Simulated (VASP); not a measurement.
# InRu14 (a cell with a defect) in VASP: single point with PBE

Aim: the single point of InRu14 (a cell with a defect) with PBE.

Program: VASP 6.6.1. These are calculated values, not measurements. Logs are shortened: lines on timing, memory, paths and dates and some standing lists are left out, and cuts for length are marked.

## Step 1: The cell of the first run

The cell holds a defect, 15 atoms: a = 5.638 Å, b = 5.638 Å, c = 9.105 Å, α = 90.00°, β = 90.00°, γ = 120.00°.

## Step 2: Single point, PBE

File INCAR:

```
  PREC = Accurate
  ENCUT = 400
  EDIFF = 1E-6
  ISMEAR = -1
  SIGMA = 1.0
  LREAL = False
  LASPH = True
  NELM = 120
  ALGO = Normal
  ISIF = 2
  LWAVE = False
  LCHARG = True
  GGA = PE
  LELF = True
  LVHAR = True
  NBANDS = 118
  GGA_COMPAT = False
```

File KPOINTS:

```
regular mesh
0
Gamma
  4 4 2
```

File POSCAR:

```
InRu14
1.0
    5.6377578800      0.0000000600      0.0000000000
   -2.8188789900      4.8824415100      0.0000000000
    0.0000000000      0.0000000000      9.1054706300
Ru In
14 1
Direct
    0.1663364915      0.3293251925      0.1243839057
    0.3343787545      0.1612766847      0.8724033411
    0.1633045896      0.8359098582      0.1202220121
    0.3292295582      0.6826570218      0.3616473144
    0.1703573334      0.8190047913      0.6204281173
    0.3327884485      0.6613816005      0.8740072121
    0.6598124096      0.3324199495      0.1202200352
    0.8129466224      0.1664474525      0.3616502797
    0.6766901769      0.3253560654      0.6204283369
    0.8342519808      0.1628660473      0.8740013914
    0.6644764961      0.8312068771      0.1192856519
    0.8291421065      0.6666158609      0.3690822953
    0.6685815898      0.8270696027      0.6185072940
    0.8337957003      0.6618717179      0.8698222554
    0.1806523221      0.3149581999      0.5989385087
```

Potentials or basis: VASP PAW PBE potentials, release 64 (Ru_pv, In_d).

Launch:

```
$ cat potpaw_PBE.64/Ru_pv/POTCAR potpaw_PBE.64/In_d/POTCAR > POTCAR
$ mpirun -np 1 vasp_std > vasp.out
```

OUTCAR:

```text
PREC = Accurate
   ENCUT = 400
   EDIFF = 1E-6
   ISMEAR = -1
   LREAL = False
   LASPH = True
   NELM = 120
   ISIF = 2
   GGA = PE

 ion  position               nearest neighbor table
   1  0.166  0.329  0.124-   4 2.77   8 2.77   3 2.77   7 2.77   6 2.80  10 2.80  11 2.82  11 2.82
                             2 2.82   7 2.86   3 2.86
   2  0.334  0.161  0.872-   3 2.76   7 2.76  10 2.81   6 2.81  14 2.82  14 2.82   1 2.82   6 2.82
                            10 2.82   5 2.84   9 2.84  15 2.91
   3  0.163  0.836  0.120-   4 2.69   2 2.76   1 2.77  14 2.79  12 2.79  11 2.80   7 2.80   6 2.80
                             7 2.84  11 2.84   1 2.86
   4  0.329  0.683  0.362-   3 2.69   8 2.73  11 2.75   5 2.76   1 2.77  12 2.78  15 2.82  12 2.87
                            13 2.87   8 2.91
   5  0.170  0.819  0.620-   4 2.76  15 2.77   9 2.78  13 2.79   6 2.79  14 2.80  12 2.83   2 2.84
                            13 2.85   9 2.85  15 2.88
   6  0.333  0.661  0.874-  11 2.76   5 2.79   1 2.80   3 2.80  10 2.81   2 2.81  14 2.81  14 2.82
                             2 2.82  10 2.83  13 2.85  15 3.02
   7  0.660  0.332  0.120-   8 2.69   2 2.76   1 2.77  14 2.79  12 2.79  11 2.80   3 2.80  10 2.80
                             3 2.84  11 2.84   1 2.86
   8  0.813  0.166  0.362-   7 2.69   4 2.73  11 2.75   9 2.76   1 2.77  12 2.78  15 2.82  12 2.87
                            13 2.87   4 2.91
   9  0.677  0.325  0.620-   8 2.76  15 2.77   5 2.78  13 2.79  10 2.79  14 2.80  12 2.83   2 2.84
                            13 2.85   5 2.85  15 2.88
  10  0.834  0.163  0.874-  11 2.76   9 2.79   1 2.80   7 2.80   6 2.81   2 2.81  14 2.81  14 2.82
                             2 2.82   6 2.83  13 2.85  15 3.02
  11  0.664  0.831  0.119-   4 2.75   8 2.75  10 2.76   6 2.76  12 2.79   7 2.80   3 2.80  14 2.81
                             1 2.82   1 2.82   3 2.84   7 2.84
  12  0.829  0.667  0.369-  13 2.76   4 2.78   8 2.78  11 2.79   3 2.79   7 2.79   5 2.83   9 2.83
                             8 2.87   4 2.87
  13  0.669  0.827  0.619-  12 2.76   5 2.79   9 2.79  14 2.80  15 2.83  15 2.83  10 2.85   6 2.85
                             9 2.85   5 2.85   4 2.87   8 2.87
  14  0.834  0.662  0.870-   7 2.79   3 2.79  13 2.80   9 2.80   5 2.80  11 2.81  10 2.81   6 2.81
                             2 2.82   2 2.82   6 2.82  10 2.82
  15  0.181  0.315  0.599-   5 2.77   9 2.77   4 2.82   8 2.82  13 2.83  13 2.83   9 2.88   5 2.88
                             2 2.91  10 3.02   6 3.02

  LATTYP: Found a hexagonal cell.
 ALAT       =     5.6377578800
 C/A-ratio  =     1.6150872073

  Lattice vectors:

 A1 = (   5.6377578800,   0.0000000600,   0.0000000000)
 A2 = (  -2.8188789900,   4.8824415100,   0.0000000000)
 A3 = (   0.0000000000,   0.0000000000,   9.1054706300)

Analysis of symmetry for initial positions (statically):
=====================================================================
 Subroutine PRICEL returns:
 Original cell was already a primitive cell.

 Routine SETGRP: Setting up the symmetry group for a
 hexagonal supercell.

 Subroutine GETGRP returns: Found  1 space group operations
 (whereof  1 operations were pure point group operations)
 out of a pool of 24 trial point group operations.

The static configuration has the point symmetry C_1 .

Analysis of symmetry for dynamics (positions and initial velocities):
=====================================================================
 Subroutine PRICEL returns:
 Original cell was already a primitive cell.

 Routine SETGRP: Setting up the symmetry group for a
 hexagonal supercell.

 Subroutine GETGRP returns: Found  1 space group operations
 (whereof  1 operations were pure point group operations)
 out of a pool of 24 trial point group operations.

The dynamic configuration has the point symmetry C_1 .

 Subroutine INISYM returns: Found  1 space group operations
 (whereof  1 operations are pure point group operations),
 and found     1 'primitive' translations

----------------------------------------------------------------------------------------

                                     Primitive cell

  volume of cell :     250.6374

  direct lattice vectors                    reciprocal lattice vectors
     5.637757880  0.000000060  0.000000000     0.177375477  0.102407782  0.000000000
    -2.818878990  4.882441510  0.000000000    -0.000000002  0.204815560  0.000000000
     0.000000000  0.000000000  9.105470630     0.000000000  0.000000000  0.109824087

  length of vectors
     5.637757880  5.637757875  9.105470630     0.204815560  0.204815560  0.109824087

  position of ions in fractional coordinates (direct lattice)
     0.166336491  0.329325193  0.124383906
     0.334378755  0.161276685  0.872403341
     0.163304590  0.835909858  0.120222012
     0.329229558  0.682657022  0.361647314
     0.170357333  0.819004791  0.620428117
     0.332788448  0.661381601  0.874007212
     0.659812410  0.332419950  0.120220035
     0.812946622  0.166447453  0.361650280
     0.676690177  0.325356065  0.620428337
     0.834251981  0.162866047  0.874001391
     0.664476496  0.831206877  0.119285652
     0.829142107  0.666615861  0.369082295
     0.668581590  0.827069603  0.618507294
     0.833795700  0.661871718  0.869822255
     0.180652322  0.314958200  0.598938509

  ion indices of the primitive-cell ions
   primitive index   ion index
                 1           1
                 2           2
                 3           3
                 4           4
                 5           5
                 6           6
                 7           7
                 8           8
                 9           9
                10          10
                11          11
                12          12
                13          13
                14          14
                15          15

----------------------------------------------------------------------------------------

 KPOINTS: regular mesh

Automatic generation of k-mesh.
 Grid dimensions read from file:
 generate k-points for:    4    4    2

 Generating k-lattice:

  Cartesian coordinates                     Fractional coordinates (reciprocal lattice)
     0.044343869  0.025601946  0.000000000     0.250000000 -0.000000000  0.000000000
    -0.000000001  0.051203890  0.000000000     0.000000000  0.250000000  0.000000000
     0.000000000  0.000000000  0.054912044     0.000000000  0.000000000  0.500000000

  Length of vectors
     0.051203890  0.051203890  0.054912044

  Shift w.r.t. Gamma in fractional coordinates (k-lattice)
     0.000000000  0.000000000  0.000000000

 Subroutine IBZKPT returns following result:
 ===========================================

 Found     20 irreducible k-points:

 Following reciprocal coordinates:
            Coordinates               Weight
  0.000000  0.000000  0.000000      1.000000
  0.250000  0.000000  0.000000      2.000000
  0.000000  0.250000  0.000000      2.000000
 -0.250000  0.250000  0.000000      2.000000
  0.500000  0.000000  0.000000      1.000000
  0.000000  0.500000  0.000000      1.000000
[... 12 lines left out ...]
 -0.250000  0.500000  0.500000      2.000000
  0.500000  0.250000  0.500000      2.000000
   k-points           NKPTS =     20   k-points in BZ     NKDIM =     20   number of bands    NBANDS=    118
   number of dos      NEDOS =    301   number of ions     NIONS =     15
   total plane-waves  NPLWV =  96000
   dimension x,y,z NGX =    40 NGY =   40 NGZ =   60
   dimension x,y,z NGXF=    80 NGYF=   80 NGZF=  120
   ions per type =              14   1
   NGX,Y,Z   is equivalent  to a cutoff of  11.80, 11.80, 10.95 a.u.
   NGXF,Y,Z  is equivalent  to a cutoff of  23.59, 23.59, 21.91 a.u.
 SYSTEM =  unknown system
   PREC   = accura    normal or accurate (medium, high low for compatibility)
   ISTART =      0    job   : 0-new  1-cont  2-samecut
   ICHARG =      2    charge: 1-file 2-atom 10-const
   ISPIN  =      1    spin polarized calculation?
   LNONCOLLINEAR =      F non collinear calculations
   LSORBIT =      F    spin-orbit coupling
   LASPH  =      T    aspherical Exc in radial PAW
   ENCUT  =  400.0 eV  29.40 Ry    5.42 a.u.   9.19  9.19 14.85*2*pi/ulx,y,z
   NELM   =    120;   NELMIN=  2; NELMDL= -5     # of ELM steps
   EDIFF  = 0.1E-05   stopping-criterion for ELM
   LREAL  =      F    real-space projection
   EDIFFG = 0.1E-04   stopping-criterion for IOM
   NSW    =      0    number of steps for IOM
   IBRION =     -1    ionic relax: 0-MD 1-quasi-New 2-CG
   NFREE  =      0    steps in history (QN), initial steepest desc. (CG)
   ISIF   =      2    stress and relaxation
   ISYM   =      2    0-nonsym 1-usesym 2-fastsym
   POTIM  = 0.5000    time-step for ionic-motion
   TEBEG  =    0.0;   TEEND  =   0.0 temperature during run
   PSTRESS=    0.0 pullay stress
   NELECT =     209.0000    total number of electrons
   NUPDOWN=      -1.0000    fix difference up-down
   EMIN   =  10.00;   EMAX   =-10.00  energy-range for DOS
   EFERMI =   0.00;   METHOD = LEGACY
   ISMEAR =    -1;   SIGMA  =   1.00  broadening in eV -4-tet -1-fermi 0-gaus
   EFERMI_NEDOS =   21; number of points for ismear=-14 and -15
   IALGO  =     38    algorithm
   IMIX   =      4    mixing-type and parameters
     AMIX     =   0.40;   BMIX     =  1.00
     AMIX_MAG =   1.60;   BMIX_MAG =  1.00
  volume/ion in A,a.u.               =      16.71       112.76
  Fermi-wavevector in a.u.,A,eV,Ry     =   1.540902  2.911882 32.305380  2.374378
  Thomas-Fermi vector in A             =   2.646923
   LORBIT       =      0    0 simple, 1 ext, 2 COOP (PROOUT), +10 PAW based schemes
   GGA     = PE    functional components
   LHFCALC =     F    Hartree Fock is set to
   AEXX    =    0.0000 exact exchange contribution
   IVDW    =     0    specifies the selected vdW correction
   LEPSILON=     F    determine dielectric tensor
   LRPA    =     F    only Hartree local field effects (RPA)
 non-spin polarized calculation
  energy-cutoff  :      400.00
  volume of cell :      250.64
 maximum number of plane-waves:      4595
 NGX is ok and might be reduce to    40
   NGX = 19   NGY = 19   NGZ = 29

 number of electron     209.0000013 magnetization

 Free energy of the ion-electron system (eV)
  ---------------------------------------------------
  ext. energy  EPLUGINS =         0.00000000
  ---------------------------------------------------
  free energy    TOTEN  =      -154.00183719 eV

  energy without entropy =     -105.54955944  energy(sigma->0) =     -129.77569832

 E-fermi :  10.1538     XC(G=0): -12.7373

 val. band max:       10.1426325799   @ k =   0.0000   0.0000   0.5000
 cond. band min:      10.1626634783   @ k =   0.0000   0.0000   0.0000
 fundamental gap:      0.0200308984
 Fermi energy:        10.1538101034

 k-point     1 :       0.0000    0.0000    0.0000
  band No.  band energies     occupation
      1     -33.1652      2.00000
      2     -33.1493      2.00000
      3     -33.1424      2.00000
      4     -33.1339      2.00000
      5     -33.0932      2.00000
      6     -33.0771      2.00000
[... 108 lines left out ...]
    115      11.1811      0.52721
    116      11.2182      0.51295
[... 2259 lines left out ...]
    115      10.5749      0.79250
    116      10.6525      0.75568
 [bands above 116 left out]

------------------------ aborting loop because EDIFF is reached ----------------------------------------

  FORCE on cell =-STRESS in cart. coord.  units (eV):
  Direction    XX          YY          ZZ          XY          YZ          ZX
  --------------------------------------------------------------------------------------
  -------------------------------------------------------------------------------------
  Total       -7.6996204     -7.9637682    -10.3621462     -0.2385425     -0.7703139      1.3186718
  in kB      -49.2191404    -50.9076818    -66.2391006     -1.5248621     -4.9241630      8.4294923
  external PRESSURE =     -55.4553076 kB  Pullay stress =       0.0000000 kB

 VOLUME and BASIS-vectors are now :
 -----------------------------------------------------------------------------
  energy-cutoff  :      400.00
  volume of cell :      250.64
      direct lattice vectors                 reciprocal lattice vectors
     5.637757880  0.000000060  0.000000000     0.177375477  0.102407782  0.000000000
    -2.818878990  4.882441510  0.000000000    -0.000000002  0.204815560  0.000000000
     0.000000000  0.000000000  9.105470630     0.000000000  0.000000000  0.109824087

 POSITION                                       TOTAL-FORCE (eV/Angst)
 -----------------------------------------------------------------------------------
      0.00944      1.60791      1.13257        -0.025648      0.015242     -0.064087
      1.43053      0.78742      7.94364         0.041794     -0.023948      0.096771
     -1.43566      4.08128      1.09468         0.007221     -0.005024     -0.003351
     -0.06821      3.33303      3.29297         0.050036      0.131646     -0.053128
     -1.34824      3.99874      5.64929        -0.066613     -0.102335      0.019858
      0.01183      3.22916      7.95825        -0.008331      0.018664      0.003886
      2.78281      1.62302      1.09466         0.006907     -0.004701     -0.003486
      4.11400      0.81267      3.29300        -0.088204     -0.109341     -0.052915
      2.89788      1.58853      5.64929         0.054235      0.108641      0.019719
      4.24421      0.79518      7.95819        -0.019624     -0.001616      0.004158
      1.40309      4.05832      1.08615        -0.026306      0.015013      0.117022
      2.79539      3.25471      3.36067         0.010018     -0.006189     -0.017089
      1.43789      4.03812      5.63180         0.030232     -0.017765     -0.054954
      2.83500      3.23155      7.92014         0.028266     -0.016130     -0.034402
      0.13065      1.53776      5.45362         0.006019     -0.002158      0.021999
 -----------------------------------------------------------------------------------
    total drift:                                0.000126      0.000205     -0.000129

  FREE ENERGIE OF THE ION-ELECTRON SYSTEM (eV)
  ---------------------------------------------------
  free  energy   TOTEN  =      -154.0018371873 eV

  energy  without entropy=     -105.5495594449  energy(sigma->0) =     -129.77569832
```

Run time: 52 min. Hardware: 1 thread of Intel Xeon Platinum 8259CL at 2.50GHz (Skylake/Cascade Lake), shared host; peak memory 0.49 GiB.

Results:

- Free energy: -154.0018 eV
- Pressure: -5.5 GPa
- Largest force: 0.151 eV/Å
- Band gap on the k mesh: zero (an odd number of electrons rules out a gap without spin polarisation)

Forces on the atoms (eV/Å):
```
Ru  -0.026  0.015 -0.064
Ru   0.042 -0.024  0.097
Ru   0.007 -0.005 -0.003
Ru   0.050  0.132 -0.053
Ru  -0.067 -0.102  0.020
Ru  -0.008  0.019  0.004
Ru   0.007 -0.005 -0.003
Ru  -0.088 -0.109 -0.053
Ru   0.054  0.109  0.020
Ru  -0.020 -0.002  0.004
Ru  -0.026  0.015  0.117
Ru   0.010 -0.006 -0.017
Ru   0.030 -0.018 -0.055
Ru   0.028 -0.016 -0.034
In   0.006 -0.002  0.022
```

Stress tensor (GPa, compression positive):
```
-4.92 -0.15  0.84
-0.15 -5.09 -0.49
 0.84 -0.49 -6.62
```

Levels at points of the mesh, in eV from the Fermi level:
```
           k point  band 107  band 108  band 109  band 110  band 111  band 112
(0.00, 0.00, 0.00)      0.18      0.42      0.52      0.69      0.91      0.97
(0.50, 0.00, 0.00)     -0.39     -0.38     -0.18     -0.08      0.06      0.08
(0.00, 0.50, 0.00)     -0.39     -0.38     -0.18     -0.08      0.06      0.08
(0.50, 0.50, 0.00)     -0.44     -0.42     -0.24     -0.04      0.05      0.13
(0.00, 0.00, 0.50)      0.38      0.45      0.47      0.57      0.60      0.66
(0.50, 0.00, 0.50)     -0.45     -0.35     -0.30     -0.23     -0.20     -0.03
(0.00, 0.50, 0.50)     -0.45     -0.35     -0.30     -0.23     -0.20     -0.03
(0.50, 0.50, 0.50)     -0.36     -0.32     -0.28     -0.21     -0.13     -0.09
```

Caveat: so wide a smearing shifts energies and pressures; spin-orbit coupling is left out, which moves the levels of the heavy elements.

The «fundamental gap» in VASP's log is the distance between the sampled levels on either side of the Fermi energy, which even a metal has on a finite mesh.

A second look at the settings:

There is a warning in the output of the VASP run above:

```
Your highest band is occupied at some k-points! Unless you are
performing a calculation for an insulator or semiconductor, without
unoccupied bands, you have included TOO FEW BANDS!! Please increase
the parameter NBANDS in file INCAR to ensure that the highest band
is unoccupied at all k-points. It is always recommended to include
a few unoccupied bands to accelerate the convergence of
molecular-dynamics runs (even for insulators or semiconductors),
since the presence of unoccupied bands improves wavefunction
prediction and helps to suppress 'band-crossings'.
```

With 118 bands the highest one wasn't always empty. A run without an empty band can't tell whether further states should be occupied, and if they should, its results are off.

So the calculation was run again with this line in the INCAR, all else as before:

```
NBANDS = 166
```

The warning no longer appears.

|  | first run | second run |
| --- | --- | --- |
| energy per atom, σ → 0 (eV) | -8.6517 | -8.5440 |
| pressure (GPa) | -5.55 | 0.49 |
| largest force on an atom (eV/Å) | 0.151 | 0.011 |

With the change the energy per atom rises by 0.1077 eV and the pressure rises by 6.04 GPa. As far as this setting goes, the second run's values are the better ones. The other settings and the input cell are as before, and weren't tested.

Both runs used VASP 6.6.1, the later one in a build with local bug fixes that don't change this comparison. The second took 12 min on one core of an Intel Xeon 6975P-C, on a shared host.
